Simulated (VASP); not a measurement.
# CsSnI3: excitons from the Bethe-Salpeter equation, part 2 of 3

Wanted: the lowest vertical excitons of CsSnI3 and its absorption. The cell has space group P4/mbm. The start is a cell from a database of measured crystal structures.

VASP 6.6.1, plane waves and PAW; the level of theory is named at each step.

So far. Step 2 (Ground state): The cell has a gap of 0.259 eV on this mesh. Spin-orbit coupling is left out, which can shift or reorder these edges. Forces of up to 0.068 eV/Å remain in these settings. Step 3 (Empty bands): WAVECAR now holds 1072 bands for 88 electrons. Its independent-particle dielectric tensor has xx, yy, zz = 132.8, 132.8, 184.4 on this mesh, which isn't tested for convergence in mesh or bands and lacks local fields.

### Step 4. G0W0

This step: G0W0 on LDA; plane waves and PAW (Cs_sv_GW, Sn_d_GW, I_GW) (VASP 6.6.1).

G0W0 keeps orbitals and screening fixed and shifts each of the lowest NBANDSGW levels once. LWAVE keeps the quasiparticle levels in WAVECAR, and the W files hold the screened interaction for the next step.

The input, INCAR:

```
SYSTEM = CsSnI3
PREC = Accurate
ENCUT = 300
ISMEAR = 0
SIGMA = 0.01
LREAL = .FALSE.
GGA = CA
NBANDS = 1072
ALGO = EVGW0
NELMGW = 1
ENCUTGW = 100
NOMEGA = 48
PRECFOCK = Fast
NBANDSGW = 64
LWAVE = .TRUE.
LCHARG = .FALSE.
```

The input, POSCAR:

```
CsSnI3
1.0
    8.7182000000      0.0000000000      0.0000000000
    0.0000000000      8.7182000000      0.0000000000
    0.0000000000      0.0000000000      6.1908000000
Cs Sn I
2 2 6
Direct
    0.5000000000      0.0000000000      0.0000000000
    0.0000000000      0.5000000000      0.0000000000
    0.0000000000      0.0000000000      0.5000000000
    0.5000000000      0.5000000000      0.5000000000
    0.0000000000      0.0000000000      0.0000000000
    0.5000000000      0.5000000000      0.0000000000
    0.7763000000      0.2763000000      0.5000000000
    0.7237000000      0.7763000000      0.5000000000
    0.2237000000      0.7237000000      0.5000000000
    0.2763000000      0.2237000000      0.5000000000
```

The input, KPOINTS:

```
Automatic mesh
0
Gamma
2 2 4
0 0 0
```

PAW data sets: Cs_sv_GW, Sn_d_GW and I_GW (LDA family, release 64).

Command:

```sh
$ mpirun -np 16 vasp_std
```

The program printed:

```text
[banner, memory and clock lines left out]
running   16 mpi-ranks, on    1 nodes
 distrk:  each k-point on   16 cores,    1 groups
 distr:  one band on    1 cores,   16 groups

 POSCAR found type information on POSCAR CsSnI
 POSCAR found :  3 types and      10 ions
 [... a notice as in an earlier step ...]

|                                                                             |
|           W    W    AA    RRRRR   N    N  II  N    N   GGGG   !!!           |
|           W    W   A  A   R    R  NN   N  II  NN   N  G    G  !!!           |
|           W    W  A    A  R    R  N N  N  II  N N  N  G       !!!           |
|           W WW W  AAAAAA  RRRRR   N  N N  II  N  N N  G  GGG   !            |
|           WW  WW  A    A  R   R   N   NN  II  N   NN  G    G                |
|           W    W  A    A  R    R  N    N  II  N    N   GGGG   !!!           |
|                                                                             |
|     The default for ENCUTGWSOFT is different in this version of VASP.       |
|     please manually set ENCUTGWSOFT =100 in the INCAR file.                 |
|                                                                             |

 LDA part: xc-table for (Slater(with rela. corr.)+CA(PZ))
 , standard interpolation
 found WAVECAR, reading the header
 POSCAR, INCAR and KPOINTS ok, starting setup
 FFT: planning ... GRIDC
 FFT: planning ... GRID_SOFT
 FFT: planning ... GRID
 reading WAVECAR
 the WAVECAR file was read successfully
 initial charge from wavefunction
 available memory per node:     42.93 GB, setting MAXMEM to     43960

 The Fermi energy was updated, please check that it is located mid-gap
 values below the HOMO (VB) or above the LUMO (CB) will cause erroneous energies
 E-fermi :   2.8696

 calculate exact exchange contribution
 the WAVEDER file was read successfully
|                                                                             |
|           W    W    AA    RRRRR   N    N  II  N    N   GGGG   !!!           |
|           W    W   A  A   R    R  NN   N  II  NN   N  G    G  !!!           |
|           W    W  A    A  R    R  N N  N  II  N N  N  G       !!!           |
|           W WW W  AAAAAA  RRRRR   N  N N  II  N  N N  G  GGG   !            |
|           WW  WW  A    A  R   R   N   NN  II  N   NN  G    G                |
|           W    W  A    A  R    R  N    N  II  N    N   GGGG   !!!           |
|                                                                             |
|     Automatic setting of frequency mesh for GW failed. Frequency mesh       |
|     properly not suitable for determining QP energies. Consider             |
|     increasing number of kpoints.                                           |
|                                                                             |

energies w=
    0.000    0.000    0.334    0.000    0.666    0.000    0.996    0.000
    1.321    0.000    1.642    0.000    1.958    0.000    2.268    0.000
    2.572    0.000    2.870    0.000    3.163    0.000    3.451    0.000
    3.735    0.000    4.016    0.000    4.294    0.000    4.571    0.000
    4.848    0.000    5.126    0.000    5.406    0.000    5.690    0.000
    5.978    0.000    6.274    0.000    6.578    0.000    6.892    0.000
    7.219    0.000    7.562    0.000    7.924    0.000    8.309    0.000
    8.720    0.000    9.164    0.000    9.646    0.000   10.174    0.000
   10.760    0.000   11.415    0.000   12.155    0.000   13.004    0.000
   13.989    0.000   15.151    0.000   16.544    0.000   18.251    0.000
   20.394    0.000   23.167    0.000   26.892    0.000   32.160    0.000
   40.162    0.000   53.723    0.000   81.594    0.000  171.026    0.000
 responsefunction array rank=    1120
 LDA part: xc-table for (Slater(with rela. corr.)+CA(PZ))
 , standard interpolation

 min. memory requirement per mpi rank   1338.9 MB, per node  21422.4 MB

 allocating   3 responsefunctions rank=  1120
 shmem allocating  48 responsefunctions rank=  1120
 response function shared by NCSHMEM nodes    1
 Doing            3  frequencies on each core in blocks of           48
NQ=   1    0.0000    0.0000    0.0000,
|.........|.........|.........|.........|.........|.........|.........|.........
 performed       2682000 updates of chi_q(r,r)
[... 20 lines left out ...]
 total number of BLAS operations     167354.75 Gflops
NQ=   7    0.0000    0.0000    0.5000,
|.........|.........|.........|.........|.........|.........|.........|.........
 performed      20970000 updates of chi_q(r,r)
 total number of BLAS operations     193604.10 Gflops
NQ=   8    0.5000    0.0000    0.5000,
|.........|.........|.........|.........|.........|.........|.........|.........
 performed      24064000 updates of chi_q(r,r)
 total number of BLAS operations     222048.85 Gflops
NQ=   9    0.5000    0.5000    0.5000,
|.........|.........|.........|.........|.........|.........|.........|.........
 performed      26746000 updates of chi_q(r,r)
 total number of BLAS operations     246709.13 Gflops
 resolving degeneracies of screened two electron integrals

 calculate QP shifts <psi_nk| G(iteration)W_0 |psi_nk>: iteration 1
 writing wavefunctions
 entering main loop
```

It took 27 min on 16 MPI ranks of AMD EPYC 7R43, shared host; peak memory 22 GiB; 7.3 h of CPU time.

From OUTCAR (step 4):

```text
 Found      9 irreducible k-points:

   k-points           NKPTS =      9   k-points in BZ     NKDIM =     16   number of bands    NBANDS=   1072

   NELECT =      88.0000    total number of electrons

 E-fermi :   2.8696

 QP shifts <psi_nk| G(iteration)W_0 |psi_nk>: iteration 1
 for sc-GW calculations column KS-energies equals QP-energies in previous step
 and V_xc(KS)=  KS-energies - (<T + V_ion + V_H > + <T+V_H+V_ion>^1  + <V_x>^1)
 k-point   1 :       0.0000    0.0000    0.0000
  band No.  KS-energies  QP-energies   sigma(KS)   V_xc(KS)     V^pw_x(r,r')   Z            occupation Imag(sigma)
    ...
     41       0.6419       0.0054     -12.0835     -11.1873     -13.9867       0.7102       2.0000       0.1876
     42       0.6419       0.0054     -12.0835     -11.1873     -13.9867       0.7102       2.0000       0.1876
     43       1.0189       0.3559     -12.1719     -11.2443     -14.0216       0.7148       2.0000       0.1816
     44       1.9682       1.7237     -12.1523     -11.8209     -12.7204       0.7377       2.0000       0.1530
     45       3.5039       3.8790      -9.7848     -10.2899      -6.4219       0.7426       0.0000      -0.0809
     46       3.5039       3.8790      -9.7848     -10.2899      -6.4219       0.7426       0.0000      -0.0809
     47       4.7405       5.2230      -6.0129      -6.6284      -2.6528       0.7840       0.0000      -0.1118
     48       5.6849       6.1549      -5.9921      -6.5935      -2.6353       0.7815       0.0000      -0.1209
    ...

 k-point   2 :       0.5000    0.0000    0.0000
  band No.  KS-energies  QP-energies   sigma(KS)   V_xc(KS)     V^pw_x(r,r')   Z            occupation Imag(sigma)
    ...
     41       0.6258       0.0602     -11.8733     -11.0803     -13.5523       0.7133       2.0000       0.1829
     42       0.6258       0.0602     -11.8733     -11.0803     -13.5523       0.7133       2.0000       0.1829
     43       0.8185       0.2229     -12.0096     -11.1766     -13.7108       0.7149       2.0000       0.1823
     44       0.8185       0.2229     -12.0096     -11.1766     -13.7108       0.7149       2.0000       0.1823
     45       5.2785       5.7113     -10.1081     -10.7033      -6.2235       0.7271       0.0000      -0.1384
     46       5.2785       5.7113     -10.1081     -10.7033      -6.2235       0.7271       0.0000      -0.1384
     47       5.4934       5.9493      -9.6828     -10.3048      -5.8069       0.7330       0.0000      -0.1374
     48       5.4934       5.9493      -9.6828     -10.3048      -5.8069       0.7330       0.0000      -0.1374
    ...

 k-point   3 :       0.5000    0.5000    0.0000
  band No.  KS-energies  QP-energies   sigma(KS)   V_xc(KS)     V^pw_x(r,r')   Z            occupation Imag(sigma)
    ...
     41       0.4907      -0.1675     -11.8737     -10.9437     -13.8228       0.7077       2.0000       0.1885
     42       0.4907      -0.1675     -11.8737     -10.9437     -13.8228       0.7077       2.0000       0.1885
     43       1.1804       0.8381     -12.1961     -11.7265     -13.2278       0.7289       2.0000       0.1671
     44       1.1804       0.8381     -12.1961     -11.7265     -13.2278       0.7289       2.0000       0.1671
     45       3.8047       4.1969      -9.7053     -10.2341      -6.2429       0.7417       0.0000      -0.0870
     46       3.8047       4.1969      -9.7053     -10.2341      -6.2429       0.7417       0.0000      -0.0870
     47       6.3909       6.9717      -7.0077      -7.7656      -3.4556       0.7663       0.0000      -0.1238
     48       6.3909       6.9717      -7.0077      -7.7656      -3.4556       0.7663       0.0000      -0.1238
    ...

[... 8 parts as in an earlier step ...]

[... 5 further parts left out ...]
```

This step gave:

- quasiparticle gap on the mesh: 0.7685 eV
- smallest direct quasiparticle gap on the mesh: 0.7685 eV
- gap of the starting orbitals on the mesh: 0.2592 eV

GW takes the gap from 0.259 to 0.768 eV. Spin-orbit coupling is left out. The value holds for 1072 bands, ENCUTGW = 100 eV and this mesh, and isn't shown to be converged in them. VASP warns that the automatic setting of its frequency mesh failed and advises more k points, so the value is in doubt.

### Step 5. BSE, Tamm-Dancoff

This step: BSE on G0W0 on LDA; plane waves and PAW (Cs_sv_GW, Sn_d_GW, I_GW) (VASP 6.6.1).

The Bethe-Salpeter equation adds the screened attraction of electron and hole to the quasiparticle pairs; ANTIRES = 0 leaves out the coupling to antiresonant pairs.

The input, INCAR:

```
SYSTEM = CsSnI3
PREC = Accurate
ENCUT = 300
ISMEAR = 0
SIGMA = 0.01
LREAL = .FALSE.
GGA = CA
NBANDS = 1072
ALGO = BSE
NBANDSO = 4
NBANDSV = 4
OMEGAMAX = 25
NEDOS = 1000
CSHIFT = 0.1
PRECFOCK = Fast
LWAVE = .FALSE.
LCHARG = .FALSE.
ENCUTGW = 100
ANTIRES = 0
```

POSCAR is that of step 4.

KPOINTS is that of step 4.

Command:

```sh
$ mpirun -np 16 vasp_std
```

The program printed:

```text
[banner, memory and clock lines left out]
running   16 mpi-ranks, on    1 nodes
 distrk:  each k-point on   16 cores,    1 groups
 distr:  one band on    1 cores,   16 groups

 POSCAR found type information on POSCAR CsSnI
 POSCAR found :  3 types and      10 ions
|                                                                             |
|           W    W    AA    RRRRR   N    N  II  N    N   GGGG   !!!           |
|           W    W   A  A   R    R  NN   N  II  NN   N  G    G  !!!           |
|           W    W  A    A  R    R  N N  N  II  N N  N  G       !!!           |
|           W WW W  AAAAAA  RRRRR   N  N N  II  N  N N  G  GGG   !            |
|           WW  WW  A    A  R   R   N   NN  II  N   NN  G    G                |
|           W    W  A    A  R    R  N    N  II  N    N   GGGG   !!!           |
|                                                                             |
|     For optimal performance we recommend to set                             |
|       NCORE = 2 up to number-of-cores-per-socket                            |
|     NCORE specifies how many cores store one orbital (NPAR=cpu/NCORE).      |
|     This setting can greatly improve the performance of VASP for DFT.       |
|     The default, NCORE=1 might be grossly inefficient on modern             |
|     multi-core architectures or massively parallel machines. Do your [...]  |
|     Unfortunately you need to use the default for GW and RPA                |
|     calculations (for HF NCORE is supported but not extensively tested      |
|     yet).                                                                   |
|                                                                             |

|                                                                             |
|           W    W    AA    RRRRR   N    N  II  N    N   GGGG   !!!           |
|           W    W   A  A   R    R  NN   N  II  NN   N  G    G  !!!           |
|           W    W  A    A  R    R  N N  N  II  N N  N  G       !!!           |
|           W WW W  AAAAAA  RRRRR   N  N N  II  N  N N  G  GGG   !            |
|           WW  WW  A    A  R   R   N   NN  II  N   NN  G    G                |
|           W    W  A    A  R    R  N    N  II  N    N   GGGG   !!!           |
|                                                                             |
|     The default for ENCUTGWSOFT is different in this version of VASP.       |
|     please manually set ENCUTGWSOFT =100 in the INCAR file.                 |
|                                                                             |

 LDA part: xc-table for (Slater(with rela. corr.)+CA(PZ))
 , standard interpolation
 found WAVECAR, reading the header
 POSCAR, INCAR and KPOINTS ok, starting setup
 FFT: planning ... GRIDC
 FFT: planning ... GRID_SOFT
 FFT: planning ... GRID
 reading WAVECAR
 the WAVECAR file was read successfully
 initial charge from wavefunction
 available memory per node:     40.63 GB, setting MAXMEM to     41606

 The Fermi energy was updated, please check that it is located mid-gap
 values below the HOMO (VB) or above the LUMO (CB) will cause erroneous energies
 E-fermi :   2.9816

 the WAVEDER file was read successfully
 responsefunction array rank=    1120

 min. memory requirement per mpi rank    261.4 MB, per node   4183.0 MB

 Doing            0  frequencies on each core in blocks of            0
 Found all WFULLXXXX.tmp files
 reading now WFULL0001.tmp
 reading now WFULL0002.tmp
 reading now WFULL0003.tmp
 reading now WFULL0004.tmp
 reading now WFULL0005.tmp
 reading now WFULL0006.tmp
 reading now WFULL0007.tmp
 reading now WFULL0008.tmp
 reading now WFULL0009.tmp
 parallelization over k-points
 Using distributed matrix
 Using distributed eigensolver
 allocating two-electron 4 orbital integral table    4    4    4    4
 BSE setting up matrix
 available memory per node:     40.27 GB, setting MAXMEM to     41237
 Calculate matrix elements of the BSE Hamiltonian:
 Workload is divided into blocks of two-electron 4 orbital integrals computed in
  parallel.
 Each block/integral has dimensions  of (   4,   4,   4,   4) orbitals
 Total number of blocks/integrals:                  136
 Number of spins:                                     1
 Number of kpoints:                                  16
 Spin channel:                                        1
  Number of blocks of unoccupied bands:               1
  Number of blocks of occupied bands:                 1
 Number of rows/columns of blocks:                   16

                                                        Time (sec)
               Integrals                 Ranks       Real         CPU
  [         1 -        128/       136]    16         0.98        0.00
  [       129 -        136/       136]    16         1.09        0.00

 BSE redistributing all elements
 BSE diagonalizing matrix PDSYEVX_ZHEEVX_DESC
 BSE calculating oscillator strength
```

Elapsed: 15 s, on 16 MPI ranks; peak memory 10 GiB.

Parts of OUTCAR (step 5):

```text
   NELECT =      88.0000    total number of electrons

 E-fermi :   2.9816

[... 9 parts as in an earlier step ...]

[... 1 further part left out ...]
```

Numbers from this step:

```
lowest excitation                     : 0.7182 eV
direct gap less the lowest excitation : 0.05030 eV
```

The imaginary dielectric function has structure finer than the step of the table below, so its rows give means over 1 eV, whole bins alone (the curve runs from 0 to 25 eV). Peaks (eV: height): xx 0.8: 197; zz 0.8: 251.

From 4 filled and 4 empty bands alone, without any pair above OMEGAMAX = 25 eV, so strength is missing wherever others contribute; lines are broadened by CSHIFT, which also makes the tail under the first line. The imaginary dielectric function by photon energy; means over each step:

```tsv
photon energy (eV)	xx	zz
1	54.6	70.9
2	11.7	14.3
3	5.35	4.70
4	0.530	0.712
5	0.825	0.361
6	0.456	0.110
7	0.0558	0.0484
8	0.0301	0.0304
9	0.0195	0.0207
```

Some of the lowest 40 states alone, with states under 2.5 meV apart joined, scaled to the strongest line shown. Exciton lines, with heights relative to the strongest:

```tsv
position (eV)	lines merged	oscillator strength
0.718	1	68
0.767	2	100
1.503	1	0.0
1.692	2	14
1.784	2	0.0
2.002	2	7.4
2.050	1	0.0
2.053	1	0.0
2.073	2	4.9
2.109	2	0.0
2.131	2	0.8
2.372	1	0.0
2.451	1	5.8
2.487	2	0.2
2.511	1	0.0
2.562	4	0.0
2.599	2	0.0
2.900	2	0.5
2.906	2	6.2
2.945	2	0.5
2.955	2	0.0
2.966	2	0.0
```

The lowest excitation lies at 0.718 eV, -50 meV against the direct gap of these orbitals. No second mesh in this session tests these energies, peaks and heights.

### A fault in the set-up: too few frequencies

The log of the run of step 4 flags a fault:

```text
 -----------------------------------------------------------------------------
|                                                                             |
|           W    W    AA    RRRRR   N    N  II  N    N   GGGG   !!!           |
|           W    W   A  A   R    R  NN   N  II  NN   N  G    G  !!!           |
|           W    W  A    A  R    R  N N  N  II  N N  N  G       !!!           |
|           W WW W  AAAAAA  RRRRR   N  N N  II  N  N N  G  GGG   !            |
|           WW  WW  A    A  R   R   N   NN  II  N   NN  G    G                |
|           W    W  A    A  R    R  N    N  II  N    N   GGGG   !!!           |
|                                                                             |
|     Automatic setting of frequency mesh for GW failed. Frequency mesh       |
|     properly not suitable for determining QP energies. Consider             |
|     increasing number of kpoints.                                           |
|                                                                             |
 -----------------------------------------------------------------------------
```

With NOMEGA = 48 and the range left to VASP, the grid reaches 171 eV, and near 10 eV its points lie 0.53 eV apart. Its first step, 0.33 eV, is too large beside a starting gap of 0.26 eV. The warning suggests more k points, but the grid itself can be refined on the same mesh. A coarse grid also brings a wide broadening, because the default CSHIFT goes as OMEGAMAX/NOMEGA, and that shifts the quasiparticle levels.

The cure is more frequencies, with the end of the grid's dense part (OMEGAMAX) set by hand. CSHIFT is fixed as well, or the broadening would change with every grid. After a fresh ground state and empty bands, the GW step runs with these changes:

```diff
-NOMEGA = 48
+NOMEGA = 384
+MAXMEM = 1400
+OMEGAMAX = 30
+CSHIFT = 0.2
```

MAXMEM only caps each rank's memory. Started by `mpirun -np 16 vasp_std`, it gives these band edges in OUTCAR:

```text
 k-point   7 :       0.0000    0.0000    0.5000
  band No.  KS-energies  QP-energies   sigma(KS)   V_xc(KS)     V^pw_x(r,r')   Z            occupation Imag(sigma)
    ...
     44       2.7400       2.6678     -12.1011     -12.0023     -12.2652       0.7302       2.0000       0.0280
     45       2.9992       3.3598      -9.4806      -9.9740      -6.2803       0.7308       0.0000      -0.0626
```

The series that tests it:

| run | NOMEGA | OMEGAMAX (eV) | CSHIFT (eV) | spacing near 10 eV (eV) | grid warning | gap (eV) | wall time |
| --- | --- | --- | --- | --- | --- | --- | --- |
| first run | 48 | default | default | 0.53 | yes | 0.768 | 27 min |
| the same again | 48 | default | default | 0.53 | yes | 0.768 | 24 min |
| test | 192 | 30 | 0.4 | 0.12 | yes | 0.740 | 31 min |
| test | 192 | 30 | 0.2 | 0.12 | yes | 0.693 | 31 min |
| rerun | 384 | 30 | 0.2 | 0.10 | no | 0.692 | 44 min |
| test | 384 | 30 | 0.1 | 0.10 | no | 0.675 | 40 min |

Doubling the grid from 192 to 384 points moves the gap by 1 meV, and the warning is gone. By the logs the larger grid is hardly any finer near 10 eV, so it doesn't test the spacing there. Halving the broadening from 0.4 to 0.2 eV moves it by 47 meV, and halving it again by 17 meV. Apart from that spacing, the frequency integration is now good to about 0.04 eV. The first run was on 16 MPI ranks of AMD EPYC 7R43 (Zen 3), shared host. The new runs used another build of VASP 6.6.1, on 16 MPI ranks of AMD EPYC (Zen 4) in a virtual machine, shared host.

The Bethe-Salpeter steps read the quasiparticle levels and the screening, so they were run again on the new ones:

| step | lowest excitation, first (eV) | rerun (eV) | below the direct gap, first (eV) | below it, rerun (eV) | wall time |
| --- | --- | --- | --- | --- | --- |
| BSE, Tamm-Dancoff | 0.718 | 0.666 | 0.050 | 0.026 | 15 s → 12 s |

The quasiparticle gap on this mesh is 0.69 eV, not 0.77 eV: the first grid put it 0.08 eV (11 %) too high. The GW correction to the starting gap is +0.43 eV in place of +0.51 eV. Any other number above that rests on the quasiparticle levels is still that of the coarse grid. Convergence in the bands, the response cutoff and the k mesh is a separate matter, which this test doesn't settle.

(Part 2 of 3 ends here.)

[Lines on the potential files, build, host, timing and source positions are cut from VASP's logs without a mark.]

[Logs are printed without paths, hosts, clocks, repeated set-up lines and the standing remarks that a program may print on its own settings, such as how far it seeks lower states.]

[Hosts, paths, dates, database ids (printed as entryN), source tags and the programs' standing remarks are cut or masked in the printed files.]

[Pressures printed for these runs are not shown converged in the cutoff: they can be off by several GPa and have the wrong sign.]
